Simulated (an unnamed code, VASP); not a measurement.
## MgO: VASP beside the unnamed code

```
Mg O
1.0
     0.06672    2.13515    2.13515
     2.13515    0.06672    2.13515
     2.20187    2.20187    0.00000
Mg O
1 1
Direct
  0.00000 0.00000 0.00000
  0.50000 0.50000 0.50000
```

Change from the starting cell: strain +0.0625 x Voigt [0, 0, 0, 0, 0, 1], atoms carried along.

Alike in both runs: task single point; functional LDA; k mesh 10 × 10 × 10; occupations gaussian, width 0.05 eV; no spin polarisation.

|  | VASP | unnamed code |
| --- | --- | --- |
| version | VASP 6.6.1 | unnamed code |
| potentials or method | VASP PAW LDA potentials, release 64 (Mg_sv, O), cutoff 600 eV | scalar-relativistic, plane waves, PAW |
| valence electrons in the cell | 16 | 16 |

The unnamed code gave:

| Quantity | Value |
| --- | --- |
| gap on the k mesh at the Fermi level (eV) | 3.99 |
| least direct gap on the mesh (eV) | 3.99 |

**Question.** Which values does VASP return?

**Answer.** gap on the k mesh at the Fermi level (eV): 4.01; least direct gap on the mesh (eV): 4.01.

LDA's correlation is that of Perdew and Zunger in VASP and of Perdew and Wang (1992) in the unnamed code.

Noted on VASP's run: the cutoff is short for stress, so the pressure is rough.

Checking the settings:

There is a fault in the input of the VASP run above. ENCUT = 600 eV leaves little margin over the default cutoff (ENMAX) of the Mg_sv potential. An incomplete basis shows most in the stress, where it acts as a false pressure (Pulay stress), and so also in a relaxed cell. The usual choice for stresses is about 1.3 times the largest ENMAX.

The run was repeated with this line in the INCAR, and nothing else changed:

```
ENCUT = 650
```

|  | first run | second run |
| --- | --- | --- |
| pressure (GPa) | -11.28 | -11.63 |
| gap on the k mesh (eV) | 4.01 | 4.01 |

With the change the pressure falls by 0.35 GPa. As far as this setting goes, the second run's values are the better ones. The other settings and the input cell are as before, and weren't tested.

Both runs used VASP 6.6.1, the later one in a build with local bug fixes that don't change this comparison.

The VASP run was launched with:

```sh
cat potpaw_LDA.64/Mg_sv/POTCAR potpaw_LDA.64/O/POTCAR > POTCAR
mpirun -np 1 vasp_std > vasp.out
```
